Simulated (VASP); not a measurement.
# A VASP study of Co2Cl (TPSS + D3(BJ)): structure first, properties next, part 2 of 2

What structure does Co2Cl take at this level, and what are its properties? The cell is invented: other elements were put on sites of a known structure type. It may not be a known or stable phase. Left out of this account: 3 further runs (self-consistent run: a volume scan without its fit; self-consistent run: a spoilt try).

VASP 6.6.1, plane waves and PAW; the level of theory is named at each step.

So far. Step 3 (Relaxing cell and atoms (TPSS + D3(BJ))): It ends with a largest force of 0.004 eV/Å and a pressure of 0.06 GPa. Step 4 (Single point with fields (TPSS + D3(BJ))): In this run the pressure is 0.02 GPa, small enough to go on. The relaxed cell has a = 2.748, c = 5.633 Å (conventional setting).

### 5. Bands along the symmetry lines (TPSS + D3(BJ)) (continued)

Both spin channels agree. The electronic bands at the labelled points (eV, zero at the Fermi level; # counts the bands kept):

| point | #8 | #9 | #10 | #11 | #12 | #13 | #14 | #15 |
| --- | --- | --- | --- | --- | --- | --- | --- | --- |
| Γ | -2.17 | -1.90 | -1.90 | -1.58 | 0.41 | 0.41 | 0.56 | 4.91 |
| 0.47 of the way | -2.48 | -1.84 | -1.81 | -1.20 | 0.07 | 0.24 | 0.50 | 4.55 |
| X | -2.22 | -1.84 | -0.52 | -0.45 | 0.24 | 0.24 | 1.27 | 1.66 |
| 0.53 of the way | -2.04 | -1.15 | -1.04 | -0.44 | -0.26 | 0.30 | 2.79 | 3.23 |
| M | -1.08 | -0.78 | -0.78 | -0.46 | -0.10 | 0.03 | 2.00 | 4.65 |
| 0.47 of the way | -2.26 | -1.60 | -1.14 | -0.91 | -0.06 | 0.09 | 0.45 | 3.93 |
| Γ | -2.17 | -1.90 | -1.90 | -1.58 | 0.41 | 0.41 | 0.56 | 4.91 |
| 0.47 of the way | -2.17 | -2.02 | -2.02 | -1.80 | 0.52 | 0.52 | 0.56 | 2.93 |
| Z | -2.35 | -2.17 | -2.16 | -2.16 | 0.56 | 0.65 | 0.65 | 1.59 |
| 0.47 of the way | -2.34 | -1.98 | -1.73 | -1.23 | 0.22 | 0.47 | 0.64 | 2.70 |
| R | -2.14 | -1.91 | -0.71 | -0.45 | 0.18 | 0.28 | 1.27 | 3.72 |
| 0.47 of the way | -2.52 | -1.52 | -0.73 | -0.28 | -0.08 | 0.04 | 1.42 | 3.21 |
| A | -1.65 | -1.08 | -0.29 | 0.03 | 0.10 | 0.10 | 2.23 | 2.23 |
| 0.47 of the way | -2.33 | -1.58 | -1.24 | -0.83 | -0.38 | 0.34 | 1.00 | 3.87 |
| Z | -2.35 | -2.17 | -2.16 | -2.16 | 0.56 | 0.65 | 0.65 | 1.59 |
| jump to X | -2.22 | -1.84 | -0.52 | -0.45 | 0.24 | 0.24 | 1.27 | 1.66 |
| 0.47 of the way | -2.14 | -1.87 | -0.59 | -0.49 | 0.21 | 0.26 | 1.39 | 1.95 |
| R | -2.14 | -1.91 | -0.71 | -0.45 | 0.18 | 0.28 | 1.27 | 3.72 |
| jump to M | -1.08 | -0.78 | -0.78 | -0.46 | -0.10 | 0.03 | 2.00 | 4.65 |
| 0.47 of the way | -1.08 | -0.92 | -0.44 | -0.44 | -0.18 | 0.03 | 2.16 | 3.25 |
| A | -1.65 | -1.08 | -0.29 | 0.03 | 0.10 | 0.10 | 2.23 | 2.23 |

Of the projections kept (Co, Cl), the largest for each band there; the rest of the weight can lie on other orbitals:

| point | #8 | #9 | #10 | #11 | #12 | #13 | #14 | #15 |
| --- | --- | --- | --- | --- | --- | --- | --- | --- |
| Γ | Co 1.00 | Co 0.75 | Co 0.75 | Co 0.93 | Co 0.94 | Co 0.94 | Co 1.00 | Co 0.64 |
| X | Co 0.95 | Co 0.56 | Co 1.00 | Co 0.95 | Co 0.88 | Co 1.00 | Co 0.90 | Co 0.99 |
| M | Co 1.00 | Co 0.99 | Co 0.99 | Co 1.00 | Co 0.80 | Co 1.00 | Co 1.00 | Co 1.00 |
| Γ | Co 1.00 | Co 0.75 | Co 0.75 | Co 0.93 | Co 0.94 | Co 0.94 | Co 1.00 | Co 0.64 |
| Z | Co 0.88 | Co 1.00 | Co 0.82 | Co 0.82 | Co 1.00 | Co 0.91 | Co 0.91 | Co 0.80 |
| R | Co 0.99 | Co 0.56 | Co 0.97 | Co 0.98 | Co 1.00 | Co 0.87 | Co 1.00 | Co 0.70 |

There is no gap at this level.

Of the bands kept, 3 cross the Fermi level on this path.

### 6. Total and projected DOS (TPSS + D3(BJ))

Here the states are counted by energy and projected on the atoms. The mesh is finer than in the run before.

Contents of INCAR:

```
SYSTEM = Co2Cl
PREC = Accurate
ENCUT = 400
EDIFF = 1E-06
NELM = 100
ISMEAR = -5
SIGMA = 0.05
LREAL = .FALSE.
ALGO = Normal
METAGGA = TPSS
IVDW = 12
LASPH = .TRUE.
NBANDS = 27
ISPIN = 2
MAGMOM = 1.874 -1.874 0
LMAXMIX = 4
LORBIT = 11
LWAVE = .FALSE.
LCHARG = .FALSE.
NEDOS = 2001
```

Contents of POSCAR:

```
Co2Cl
1.0
    2.7475876590      0.0000000000      0.0000000000
    0.0000000000      2.7475876590      0.0000000000
    0.0000000000      0.0000000000      5.6325557238
Co Cl
2 1
Direct
    0.5000000000      0.5000000000      0.7048318973
    0.5000000000      0.5000000000      0.2951681027
    0.0000000000      0.0000000000      0.0000000000
```

Contents of KPOINTS:

```
Automatic mesh
0
Gamma
12 12 6
0 0 0
```

The projector-augmented-wave data sets are Co and Cl (PBE family, release 64).

Launch:

```console
$ mpirun -np 1 vasp_std
```

The job ended after 12 min (1 MPI rank of Intel Xeon Platinum 8488C (Sapphire Rapids), shared host; peak memory 0.26 GiB).

With tetrahedra the forces and stress of a metal are not exact derivatives of the energy.

Numbers from this step:

```yaml
scf_cycles: 18
irreducible_k_points: 112
free_energy_toten: -35.57 eV
fermi_energy: 8.441 eV
pressure: -0.008138 GPa
dos_at_the_fermi_level: 4.209 states/eV/cell
```

The density of states has structure finer than the step of the table below, so its rows give means over 0.5 eV, whole bins alone (the curve runs from -12.0 to 6.72 eV). Peaks (eV: height): total -2.78: 18.2, -2.59: 20.6, -2.43: 7.99, -0.52: 6.28, 0.20: 9.71; Co d -2.78: 15.6, -2.59: 18.2, -2.43: 6.91, -0.52: 5.54, 0.20: 8.58; Cl p -8.51: 0.914, -7.16: 1.27, -6.46: 0.803, -3.92: 0.628, -2.59: 0.482, -2.22: 0.483, -1.99: 0.636.

States under -12.0 eV and over 6.7 eV are left out; both spin channels agree and are summed. Density of states against energy, zero at the Fermi level; means over each step; values in states/eV/cell:

| energy (eV) | total | Co d | Cl p |
| --- | --- | --- | --- |
| -10.5 | 0 | 0 | 0 |
| -10.0 | 0.113 | 0.00334 | 0.0529 |
| -9.5 | 0.571 | 0.0196 | 0.270 |
| -9.0 | 0.906 | 0.0336 | 0.412 |
| -8.5 | 1.57 | 0.0737 | 0.729 |
| -8.0 | 1.03 | 0.0614 | 0.491 |
| -7.5 | 1.40 | 0.109 | 0.684 |
| -7.0 | 1.66 | 0.173 | 0.825 |
| -6.5 | 1.14 | 0.190 | 0.555 |
| -6.0 | 0.532 | 0.0766 | 0.262 |
| -5.5 | 0.538 | 0.0889 | 0.254 |
| -5.0 | 0.557 | 0.116 | 0.239 |
| -4.5 | 0.798 | 0.218 | 0.308 |
| -4.0 | 1.89 | 0.734 | 0.440 |
| -3.5 | 3.44 | 2.19 | 0.306 |
| -3.0 | 7.13 | 6.02 | 0.174 |
| -2.5 | 7.49 | 6.46 | 0.218 |
| -2.0 | 4.20 | 3.21 | 0.393 |
| -1.5 | 2.98 | 2.35 | 0.111 |
| -1.0 | 3.33 | 2.67 | 0.0866 |
| -0.5 | 3.08 | 2.65 | 0.0677 |
| 0.0 | 5.74 | 5.08 | 0.174 |
| 0.5 | 3.85 | 3.31 | 0.200 |
| 1.0 | 1.09 | 0.598 | 0.0846 |
| 1.5 | 0.685 | 0.265 | 0.0363 |
| 2.0 | 0.424 | 0.105 | 0.0152 |
| 2.5 | 0.618 | 0.141 | 0.0286 |
| 3.0 | 1.29 | 0.267 | 0.0894 |
| 3.5 | 1.78 | 0.308 | 0.157 |
| 4.0 | 1.21 | 0.174 | 0.122 |
| 4.5 | 0.917 | 0.122 | 0.0807 |
| 5.0 | 0.754 | 0.101 | 0.0477 |
| 5.5 | 0.884 | 0.105 | 0.0511 |
| 6.0 | 1.18 | 0.127 | 0.0720 |

The finer mesh and the other smearing move the Fermi level by +0.03 eV from the 8×8×4 run, a small shift, which tests the Fermi level alone. Of the states within 0.3 eV of the Fermi level, the largest shares in the PAW spheres are Co d 89 %. The rest lies in smaller channels or between the spheres.

### 7. Band structure (TB-mBJ)

This step: TB-mBJ, spin-polarised from an antiferromagnetic start; plane waves and PAW (Co, Cl); invented cell (VASP 6.6.1).

The mesh alone shows little of the dispersion and can miss band extrema, so KPOINTS_OPT adds a path through the symmetry points after the self-consistent cycle. TB-mBJ is a local potential fitted to gaps: it costs far less than a hybrid but gives no energy.

Contents of INCAR:

```
SYSTEM = Co2Cl
PREC = Accurate
ENCUT = 400
EDIFF = 1E-06
NELM = 150
ISMEAR = -1
SIGMA = 0.05
LREAL = .FALSE.
ALGO = Normal
METAGGA = MBJ
LASPH = .TRUE.
NBANDS = 27
ISPIN = 2
MAGMOM = 1.874 -1.874 0
LMAXMIX = 4
LORBIT = 11
LWAVE = .FALSE.
LCHARG = .FALSE.
```

POSCAR is that of step 6.

Contents of KPOINTS:

```
Automatic mesh
0
Gamma
8 8 4
0 0 0
```

Contents of KPOINTS_OPT:

```
Line mode
16
Line-mode
Reciprocal
  0.00000000   0.00000000   0.00000000 GAMMA
  0.00000000   0.50000000   0.00000000 X

  0.00000000   0.50000000   0.00000000 X
  0.50000000   0.50000000   0.00000000 M

  0.50000000   0.50000000   0.00000000 M
  0.00000000   0.00000000   0.00000000 GAMMA

  0.00000000   0.00000000   0.00000000 GAMMA
  0.00000000   0.00000000   0.50000000 Z

  0.00000000   0.00000000   0.50000000 Z
  0.00000000   0.50000000   0.50000000 R

  0.00000000   0.50000000   0.50000000 R
  0.50000000   0.50000000   0.50000000 A

  0.50000000   0.50000000   0.50000000 A
  0.00000000   0.00000000   0.50000000 Z

  0.00000000   0.50000000   0.00000000 X
  0.00000000   0.50000000   0.50000000 R

  0.50000000   0.50000000   0.00000000 M
  0.50000000   0.50000000   0.50000000 A
```

Launch:

```console
$ mpirun -np 1 vasp_std
```

It took 22 min on 1 MPI rank; peak memory 0.22 GiB.

The electronic loop ended without reaching EDIFF, so its numbers are not used.

### 8. Results

```yaml
relaxed_volume: 14.17 Å³/atom
relaxed_conventional_cell_a_b_c: 2.748, 2.748, 5.633 Å
space_group_after_relaxing_within_0p02_a: P4/mmm (No. 123)
moment_of_the_cell_12x12x6_mesh: 0 μB
largest_site_moment_12x12x6_mesh: 1.88 μB on Co1
band_gap: none, a metal
dos_at_the_fermi_level: 4.21 states/eV/cell
```

In words: With TPSS + D3(BJ), Co2Cl relaxes to 14.17 Å³/atom in space group P4/mmm, comes out as a metal and keeps moments of up to 1.88 μB (12×12×6 mesh). Not obtained: band structure (TB-mBJ), because the run did not converge. Bands along the symmetry lines (TPSS + D3(BJ)): Of the bands kept, 3 cross the Fermi level on this path. The k-sampling is coarse for a metal, so the Fermi level, moments, pressures and the shape of the cell carry errors. Only the typed magnetic starts were tried, so the magnetic ground state may differ and with it the other results. No search among competing phases was made. All values are for a static lattice at zero temperature.

### Mending the failed run

The band run in step 7 didn't reach self-consistency in the 150 steps that NELM allowed. Late in its longest cycle it stood at:

```text
DAV: 142     0.148923378448E+03    0.42587E+02   -0.16823E+03  8502   0.265E+02    0.495E+02
DAV: 143    -0.344249493516E+01   -0.15237E+03   -0.35849E+03  8240   0.407E+02    0.539E+02
DAV: 144    -0.495814625279E+04   -0.49547E+04   -0.47689E+04  8791   0.115E+03BRMIX: very serious problems
```

VASP says so:

```text
 -----------------------------------------------------------------------------
|                                                                             |
|           W    W    AA    RRRRR   N    N  II  N    N   GGGG   !!!           |
|           W    W   A  A   R    R  NN   N  II  NN   N  G    G  !!!           |
|           W    W  A    A  R    R  N N  N  II  N N  N  G       !!!           |
|           W WW W  AAAAAA  RRRRR   N  N N  II  N  N N  G  GGG   !            |
|           WW  WW  A    A  R   R   N   NN  II  N   NN  G    G                |
|           W    W  A    A  R    R  N    N  II  N    N   GGGG   !!!           |
|                                                                             |
|     The electronic self-consistency was not achieved in the given           |
|     number of steps (NELM). The forces and other quantities evaluated       |
|     might not be reliable so examine the results carefully. If you find     |
|     spurious results, we suggest increasing NELM, if you were close to      |
|     convergence or switching to a different ALGO or adjusting the           |
|     density mixing parameters otherwise.                                    |
|                                                                             |
 -----------------------------------------------------------------------------
```

The new tries, beside the failed run:

| run | outcome | wall time |
| --- | --- | --- |
| first run | not converged after 150 cycles | 22 min |
| the same settings | not converged after 150 cycles | 2.5 min |
| gentler mixing of the density and more electronic steps | not converged after 500 cycles | 8.4 min |
| the data sets Co_sv_GW + Cl_GW at 520 eV and more electronic steps | not converged after 300 cycles | 12 min |
| the data sets Co_sv_GW + Cl_GW at 520 eV and more electronic steps | not converged after 300 cycles | 13 min |
| the data sets Co_sv_GW + Cl_GW at 520 eV, gentler mixing of the density and more electronic steps | converged after 197 cycles | 8.2 min |

The first run was on 1 MPI rank of Intel Xeon Platinum 8488C (Sapphire Rapids), shared host. The new runs used another build of VASP 6.6.1, on 4 MPI ranks of AMD EPYC (Zen 4) in a virtual machine, shared host. The input that worked differs from the first in these lines:

```diff
-ENCUT = 400
+ENCUT = 520
-NELM = 150
+NELM = 300
-NBANDS = 27
+KPAR = 4
+AMIX = 0.1
+BMIX = 1
+AMIN = 0.01
```

KPAR shares the k points among the ranks. Started by `mpirun -np 4 vasp_std`, it ends with:

```text
DAV: 195     0.198476492450E+03    0.57090E-03   -0.46831E-05  7896   0.246E-01    0.209E-02
DAV: 196     0.198476509760E+03    0.17310E-04   -0.79001E-06  4936   0.423E-02    0.173E-02
DAV: 197     0.198476508832E+03   -0.92773E-06   -0.51384E-07  2264   0.195E-02
   1 F= 0.19847651E+03 E0= 0.19849386E+03  d E =-.347095E-01  mag=     0.0000
```

Among its results: no gap. The run that converged has the data sets Co_sv_GW and Cl_GW in place of Co and Cl. Gentler mixing on the first data sets didn't help. The new run's energies have another zero than those of runs on the first data sets. The atoms that started with a large moment end with +2.09 and -2.09 μB. A cycle that is hard to converge can have several self-consistent states close together, and this doesn't show that it found the lowest.

[Lines on the potential files, build, host, timing and source positions are cut from VASP's logs without a mark.]

[Logs are printed without paths, hosts, clocks, repeated set-up lines and the standing remarks that a program may print on its own settings, such as how far it seeks lower states.]

[Hosts, paths, dates, database ids (printed as entryN), source tags and the programs' standing remarks are cut or masked in the printed files.]

[In band tables of VASP the shares of atoms and orbitals are scaled to a sum of 1 inside the atoms' spheres.]
